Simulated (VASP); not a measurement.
# TaN (Fm-3m) in VASP: a series of runs

TaN is run at these levels: LDA; tasks: vibrations by perturbation theory.

Everything below comes from runs of VASP 6.6.1. Logs are shortened: lines on timing, memory, paths and dates and some standing lists are left out, and cuts for length are marked.

## 1. The cell of the first run

The structure is cubic, space group Fm-3m (No. 225). Conventional cell: a = 4.334 Å, b = 4.334 Å, c = 4.334 Å, α = 90.00°, β = 90.00°, γ = 90.00°. Ta (site symmetry m-3m) has 6 N at 2.17 Å within 2.9 Å. Within 2.9 Å of N (site symmetry m-3m) lie 6 Ta at 2.17 Å.

## 2. Vibrations by perturbation theory, LDA

INCAR

```
SYSTEM = TaN
ALGO = Normal
EDIFF = 1E-8
ENCUT = 520
IBRION = 8
ISIF = 2
ISMEAR = -1
LASPH = .TRUE.
LCHARG = .TRUE.
LREAL = .FALSE.
LWAVE = .FALSE.
NELM = 100
NSW = 1
PREC = Accurate
SIGMA = 0.15
```

KPOINTS

```
k-points
0
G
  16 16 16
  0 0 0
```

POSCAR

```
TaN
1.0
    0.0000000000      2.1671679693      2.1671679693
    2.1671679693      0.0000000000      2.1671679693
    2.1671679693      2.1671679693      0.0000000000
Ta N
1 1
Direct
    0.5000000000      0.5000000000      0.5000000000
    0.0000000000      0.0000000000      0.0000000000
```

Potentials or basis: VASP PAW LDA potentials, release 64 (Ta_pv, N).

Run with:

```bash
$ cat potpaw_LDA.64/Ta_pv/POTCAR potpaw_LDA.64/N/POTCAR > POTCAR
$ mpirun -np 1 vasp_std > vasp.out
```

OUTCAR:

```text
SYSTEM = TaN
   EDIFF = 1E-8
   ENCUT = 520
   IBRION = 8
   ISIF = 2
   ISMEAR = -1
   LASPH = .TRUE.
   LREAL = .FALSE.
   NELM = 100
   NSW = 1
   PREC = Accurate

 ion  position               nearest neighbor table
   1  0.500  0.500  0.500-   2 2.17   2 2.17   2 2.17   2 2.17   2 2.17   2 2.17
   2  0.000  0.000  0.000-   1 2.17   1 2.17   1 2.17   1 2.17   1 2.17   1 2.17

  LATTYP: Found a face centered cubic cell.
 ALAT       =     4.3343359386

  Lattice vectors:

 A1 = (   0.0000000000,   2.1671679693,   2.1671679693)
 A2 = (   2.1671679693,   0.0000000000,   2.1671679693)
 A3 = (   2.1671679693,   2.1671679693,   0.0000000000)

Analysis of symmetry for initial positions (statically):
=====================================================================
 Subroutine PRICEL returns:
 Original cell was already a primitive cell.

 Routine SETGRP: Setting up the symmetry group for a
 face centered cubic supercell.

 Subroutine GETGRP returns: Found 48 space group operations
 (whereof 48 operations were pure point group operations)
 out of a pool of 48 trial point group operations.

The static configuration has the point symmetry O_h .

Analysis of symmetry for dynamics (positions and initial velocities):
=====================================================================
 Subroutine PRICEL returns:
 Original cell was already a primitive cell.

 Routine SETGRP: Setting up the symmetry group for a
 face centered cubic supercell.

 Subroutine GETGRP returns: Found 48 space group operations
 (whereof 48 operations were pure point group operations)
 out of a pool of 48 trial point group operations.

The dynamic configuration has the point symmetry O_h .

 Subroutine INISYM returns: Found 48 space group operations
 (whereof 48 operations are pure point group operations),
 and found     1 'primitive' translations

----------------------------------------------------------------------------------------

                                     Primitive cell

  volume of cell :      20.3567

  direct lattice vectors                    reciprocal lattice vectors
     0.000000000  2.167167969  2.167167969    -0.230715850  0.230715850  0.230715850
     2.167167969  0.000000000  2.167167969     0.230715850 -0.230715850  0.230715850
     2.167167969  2.167167969  0.000000000     0.230715850  0.230715850 -0.230715850

  length of vectors
     3.064838334  3.064838334  3.064838334     0.399611574  0.399611574  0.399611574

  position of ions in fractional coordinates (direct lattice)
     0.500000000  0.500000000  0.500000000
     0.000000000  0.000000000  0.000000000

  ion indices of the primitive-cell ions
   primitive index   ion index
                 1           1
                 2           2

----------------------------------------------------------------------------------------

 KPOINTS: k-points

Automatic generation of k-mesh.
 Grid dimensions read from file:
 generate k-points for:   16   16   16

 Generating k-lattice:

  Cartesian coordinates                     Fractional coordinates (reciprocal lattice)
    -0.014419741  0.014419741  0.014419741     0.062500000  0.000000000  0.000000000
     0.014419741 -0.014419741  0.014419741     0.000000000  0.062500000  0.000000000
     0.014419741  0.014419741 -0.014419741     0.000000000  0.000000000  0.062500000

  Length of vectors
     0.024975723  0.024975723  0.024975723

  Shift w.r.t. Gamma in fractional coordinates (k-lattice)
     0.000000000  0.000000000  0.000000000

[... 75 lines left out ...]
   GGA     = CA    functional components
   LHFCALC =     F    Hartree Fock is set to
   AEXX    =    0.0000 exact exchange contribution
   IVDW    =     0    specifies the selected vdW correction
   LEPSILON=     F    determine dielectric tensor
   LRPA    =     F    only Hartree local field effects (RPA)
 non-spin polarized calculation
  energy-cutoff  :      520.00
  volume of cell :       20.36
 maximum number of plane-waves:       568
   NGX = 11   NGY = 11   NGZ = 11

--------------------------------------- Ionic step        1  -------------------------------------------

 number of electron      15.9999999 magnetization

 Free energy of the ion-electron system (eV)
  ---------------------------------------------------
  ext. energy  EPLUGINS =         0.00000000
  ---------------------------------------------------
  free energy    TOTEN  =       -24.17173392 eV

  energy without entropy =      -24.11271859  energy(sigma->0) =      -24.14222626

 E-fermi :   9.9000     XC(G=0): -13.8991

 val. band max:        9.8865169852   @ k =  -0.3125   0.3750   0.1875
 cond. band min:       9.9051333940   @ k =  -0.3125   0.3125   0.1250
 fundamental gap:      0.0186164089
 Fermi energy:         9.8999884606

 k-point     1 :       0.0000    0.0000    0.0000
  band No.  band energies     occupation
      1     -25.5659      2.00000
      2     -25.5659      2.00000
      3     -25.5659      2.00000
      4      -9.0597      2.00000
      5       6.0144      2.00000
      6       6.0144      2.00000
      7       6.0144      2.00000
      8       7.6516      2.00000
      9       7.6516      2.00000
     10       7.6516      2.00000
     11       9.9168      0.94416
     12       9.9168      0.94416
[... 331 lines left out ...]
 k-point    24 :      -0.0625    0.0625    0.0000
  band No.  band energies     occupation
      1     -25.6678      2.00000
      2     -25.5925      2.00000
      3     -25.5681      2.00000
      4      -8.7831      2.00000
      5       4.7662      2.00000
      6       5.0504      2.00000
      7       5.4214      2.00000
      8       7.8353      2.00000
      9       8.0894      1.99999
     10       8.4077      1.99990
     11      10.4060      0.06629
     12      11.2954      0.00018

 [... further k-points ...]
[... 5 lines left out ...]
  --------------------------------------------------------------------------------------
  -------------------------------------------------------------------------------------
  Total        0.7806721      0.7806721      0.7806721      0.0000000     -0.0000000     -0.0000000
  in kB       61.4428736     61.4428736     61.4428736      0.0000000     -0.0000000     -0.0000000
  external PRESSURE =      61.4428736 kB  Pullay stress =       0.0000000 kB

 VOLUME and BASIS-vectors are now :
 -----------------------------------------------------------------------------
  energy-cutoff  :      520.00
  volume of cell :       20.36
      direct lattice vectors                 reciprocal lattice vectors
     0.000000000  2.167167969  2.167167969    -0.230715850  0.230715850  0.230715850
     2.167167969  0.000000000  2.167167969     0.230715850 -0.230715850  0.230715850
     2.167167969  2.167167969  0.000000000     0.230715850  0.230715850 -0.230715850

 POSITION                                       TOTAL-FORCE (eV/Angst)
 -----------------------------------------------------------------------------------
      2.16717      2.16717      2.16717         0.000000     -0.000000      0.000000
      0.00000      0.00000      0.00000        -0.000000      0.000000     -0.000000
 -----------------------------------------------------------------------------------
    total drift:                                0.000000     -0.000000     -0.000000

  FREE ENERGIE OF THE ION-ELECTRON SYSTEM (eV)
  ---------------------------------------------------
  free  energy   TOTEN  =       -24.1717339211 eV

  energy  without entropy=      -24.1127185927  energy(sigma->0) =      -24.14222626

[... ionic steps 2 to 3 ...]

--------------------------------------- Ionic step        4  -------------------------------------------

------------------------ aborting loop because EDIFF is reached ----------------------------------------

[... ionic steps 5 to 6 ...]

--------------------------------------- Ionic step        7  -------------------------------------------

 Free energy of the ion-electron system (eV)
  ---------------------------------------------------
  ---------------------------------------------------
  free energy    TOTEN  =        -0.23162046 eV

  energy without entropy =       -0.23162045

------------------------ aborting loop because EDIFF is reached ----------------------------------------

 INTERNAL STRAIN TENSOR  FOR ION    2  DIRECTION 1   (eV/Angst):
 -----------------------------------------------------------------------------
     0.03398  0.00000 -0.00000
     0.00000 -0.01533 -0.00000
     0.00000 -0.00000 -0.01533

 INTERNAL STRAIN TENSOR FOR ION    2 for displacements in x,y,z  (eV/Angst):
          X           Y           Z          XY          YZ          ZX
  --------------------------------------------------------------------------------
  x     0.00000     0.00000     0.00000     0.00000     0.00000     0.00000
  y     0.00000     0.00000     0.00000     0.00000     0.00000     0.00000
  z     0.00000     0.00000     0.00000     0.00000     0.00000     0.00000

 SECOND DERIVATIVES (NOT SYMMETRIZED)
 ------------------------------------
               1X          1Y          1Z          2X          2Y          2Z
  1X    -9.291206    0.000000    0.000000    9.291206    0.000000    0.000000
  1Y     0.000000   -9.291206    0.000000    0.000000    9.291206    0.000000
  1Z     0.000000    0.000000   -9.291206    0.000000    0.000000    9.291206
  2X     9.290192    0.000000    0.000000   -9.290192    0.000000    0.000000
  2Y     0.000000    9.290192    0.000000    0.000000   -9.290192    0.000000
  2Z     0.000000    0.000000    9.290192    0.000000    0.000000   -9.290192

 Eigenvectors and eigenvalues of the dynamical matrix
 ----------------------------------------------------

   1 f  =   13.218095 THz    83.051740 2PiTHz  440.908187 cm-1    54.665623 meV
             X         Y         Z           dx          dy          dz
      2.167168  2.167168  2.167168     0.000000    0.268004    0.000000
      0.000000  0.000000  0.000000     0.000000   -0.963418    0.000000
[... 21 lines left out ...]
   6 f/i=    0.000186 THz     0.001169 2PiTHz    0.006208 cm-1     0.000770 meV
             X         Y         Z           dx          dy          dz
      2.167168  2.167168  2.167168     0.000000   -0.963418    0.000000
      0.000000  0.000000  0.000000     0.000000   -0.268004    0.000000

--------------------------------------------------------------------------------------------------------

 ELASTIC MODULI CONTR FROM IONIC RELAXATION (kBar)
 Direction    XX          YY          ZZ          XY          YZ          ZX
 --------------------------------------------------------------------------------
 XX           0.0000      0.0000      0.0000      0.0000      0.0000      0.0000
 YY           0.0000      0.0000      0.0000      0.0000      0.0000      0.0000
 ZZ           0.0000      0.0000      0.0000      0.0000      0.0000      0.0000
 XY           0.0000      0.0000      0.0000      0.0000      0.0000      0.0000
 YZ           0.0000      0.0000      0.0000      0.0000      0.0000      0.0000
 ZX           0.0000      0.0000      0.0000      0.0000      0.0000      0.0000
 --------------------------------------------------------------------------------
```

Run time: 4 min. Hardware: 1 thread of AMD EPYC 7R13 (Zen 3), shared host; peak memory 0.31 GiB.

What came out:

```yaml
Highest_phonon_frequency_at_Γ_LO-TO_splitting_left_out: 441 cm⁻¹
```

Phonon frequencies in cm⁻¹ (negative: imaginary):
| q point | frequencies |
| --- | --- |
| (0.000, 0.000, 0.000) | 0 0 0 441 441 441 |

Caveat: the cell wasn't relaxed at this level first, which shifts response properties; spin-orbit coupling is left out, which moves the levels of the heavy elements.

## 3. Vibrations by perturbation theory, LDA

This run uses another cell than the first one, of 9.25 Å³/atom, 0.909 times its volume.

INCAR

```
SYSTEM = TaN
ALGO     = Normal         ! electronic algorithm
EDIFF    = 1E-8           ! SCF threshold, eV
ENCUT    = 520            ! plane-wave cutoff, eV
GGA      = CA             ! functional
IBRION   = 8              ! ionic algorithm
ISIF     = 2              ! what is computed and relaxed
ISMEAR   = -1             ! smearing method
LASPH    = .TRUE.         ! aspherical terms in the spheres
LCHARG   = .FALSE.        ! write CHGCAR
LREAL    = .FALSE.        ! projectors in reciprocal space
LWAVE    = .FALSE.        ! write WAVECAR
NELM     = 100            ! most SCF steps
NSW      = 1              ! ionic steps
PREC     = Accurate       ! precision mode
SIGMA    = 0.15           ! smearing width, eV
```

KPOINTS

```
k-points
0
G
  18 18 18
  0 0 0
```

POSCAR

```
TaN
1.0
    0.0000000000      2.0992526894      2.0992526894
    2.0992526894      0.0000000000      2.0992526894
    2.0992526894      2.0992526894      0.0000000000
Ta N
1 1
Direct
    0.5000000000      0.5000000000      0.5000000000
    0.0000000000      0.0000000000      0.0000000000
```

Potentials or basis: VASP PAW LDA potentials, release 64 (Ta_pv, N).

Run with:

```bash
$ cat potpaw_LDA.64/Ta_pv/POTCAR potpaw_LDA.64/N/POTCAR > POTCAR
$ mpirun -np 1 vasp_std > vasp.out
```

OUTCAR:

```text
SYSTEM = TaN
   EDIFF = 1E-8
   ENCUT = 520
   GGA = CA
   IBRION = 8
   ISIF = 2
   ISMEAR = -1
   LASPH = .TRUE.
   LREAL = .FALSE.
   NELM = 100
   NSW = 1
   PREC = Accurate

 ion  position               nearest neighbor table
   1  0.500  0.500  0.500-   2 2.10   2 2.10   2 2.10   2 2.10   2 2.10   2 2.10
   2  0.000  0.000  0.000-   1 2.10   1 2.10   1 2.10   1 2.10   1 2.10   1 2.10

  LATTYP: Found a face centered cubic cell.
 ALAT       =     4.1985053788

  Lattice vectors:

 A1 = (   0.0000000000,   2.0992526894,   2.0992526894)
 A2 = (   2.0992526894,   0.0000000000,   2.0992526894)
 A3 = (   2.0992526894,   2.0992526894,   0.0000000000)

Analysis of symmetry for initial positions (statically):
=====================================================================
 Subroutine PRICEL returns:
[... 591 lines left out ...]
------------------------ aborting loop because EDIFF is reached ----------------------------------------

 INTERNAL STRAIN TENSOR  FOR ION    2  DIRECTION 1   (eV/Angst):
 -----------------------------------------------------------------------------
    -0.09531 -0.00000 -0.00000
     0.00000  0.04786  0.00000
     0.00000  0.00000  0.04786

 INTERNAL STRAIN TENSOR FOR ION    2 for displacements in x,y,z  (eV/Angst):
          X           Y           Z          XY          YZ          ZX
  --------------------------------------------------------------------------------
  x     0.00000     0.00000     0.00000     0.00000     0.00000     0.00000
  y     0.00000     0.00000     0.00000     0.00000     0.00000     0.00000
  z     0.00000     0.00000     0.00000     0.00000     0.00000     0.00000

 SECOND DERIVATIVES (NOT SYMMETRIZED)
 ------------------------------------
               1X          1Y          1Z          2X          2Y          2Z
  1X   -15.293309    0.000000    0.000000   15.293309    0.000000    0.000000
  1Y     0.000000  -15.293309    0.000000    0.000000   15.293309    0.000000
  1Z     0.000000    0.000000  -15.293309    0.000000    0.000000   15.293309
  2X    15.292662    0.000000    0.000000  -15.292662    0.000000    0.000000
  2Y     0.000000   15.292662    0.000000    0.000000  -15.292662    0.000000
  2Z     0.000000    0.000000   15.292662    0.000000    0.000000  -15.292662

 Eigenvectors and eigenvalues of the dynamical matrix
 ----------------------------------------------------

   1 f  =   16.958874 THz   106.555750 2PiTHz  565.687155 cm-1    70.136237 meV
             X         Y         Z           dx          dy          dz
      2.099253  2.099253  2.099253     0.000000    0.000000   -0.267996
      0.000000  0.000000  0.000000     0.000000    0.000000    0.963420
[... 21 lines left out ...]
   6 f/i=    0.000093 THz     0.000582 2PiTHz    0.003088 cm-1     0.000383 meV
             X         Y         Z           dx          dy          dz
      2.099253  2.099253  2.099253    -0.000699    0.081946    0.959929
      0.000000  0.000000  0.000000    -0.000194    0.022795    0.267024

--------------------------------------------------------------------------------------------------------

 ELASTIC MODULI CONTR FROM IONIC RELAXATION (kBar)
 Direction    XX          YY          ZZ          XY          YZ          ZX
 --------------------------------------------------------------------------------
 XX           0.0000      0.0000      0.0000      0.0000      0.0000      0.0000
 YY           0.0000      0.0000      0.0000      0.0000      0.0000      0.0000
 ZZ           0.0000      0.0000      0.0000      0.0000      0.0000      0.0000
 XY           0.0000      0.0000      0.0000      0.0000      0.0000      0.0000
 YZ           0.0000      0.0000      0.0000      0.0000      0.0000      0.0000
 ZX           0.0000      0.0000      0.0000      0.0000      0.0000      0.0000
 --------------------------------------------------------------------------------
```

Run time: 2.9 min. Hardware: 1 thread of Intel Xeon Platinum 8488C (Sapphire Rapids), shared host; peak memory 0.36 GiB.

What came out:

* Highest phonon frequency at Γ, LO-TO splitting left out: 566 cm⁻¹

Phonon frequencies in cm⁻¹ (negative: imaginary):
| q point | frequencies |
| --- | --- |
| (0.000, 0.000, 0.000) | 0 0 0 566 566 566 |

Caveat: the cell wasn't relaxed at this level first, which shifts response properties; spin-orbit coupling is left out, which moves the levels of the heavy elements.

A second look at the settings:

There is a warning in the output of the VASP runs behind these results:

```
Your highest band is occupied at some k-points! Unless you are
performing a calculation for an insulator or semiconductor, without
unoccupied bands, you have included TOO FEW BANDS!! Please increase
the parameter NBANDS in file INCAR to ensure that the highest band
is unoccupied at all k-points. It is always recommended to include
a few unoccupied bands to accelerate the convergence of
molecular-dynamics runs (even for insulators or semiconductors),
since the presence of unoccupied bands improves wavefunction
prediction and helps to suppress 'band-crossings'.
```

With so few bands the highest one wasn't always empty. A run without an empty band can't tell whether further states should be occupied, and if they should, its results are off.

The runs in the next table were repeated with the change shown and all else as before. The warning no longer appears.

| run | change | quantity | first run | second run |
| --- | --- | --- | --- | --- |
| TaN, LDA, 16×16×16 mesh | NBANDS default → 18 | highest mode of the calculated cell (cm⁻¹) | 441 | 441 |
| TaN, LDA, 18×18×18 mesh | NBANDS default → 18 | highest mode of the calculated cell (cm⁻¹) | 566 | 566 |

The values in the table hardly move, which could only be known by checking.

All runs used VASP 6.6.1, the later ones in a build with local bug fixes. The second runs took 234 s to 291 s each on one core of an Intel Xeon, on a shared host.
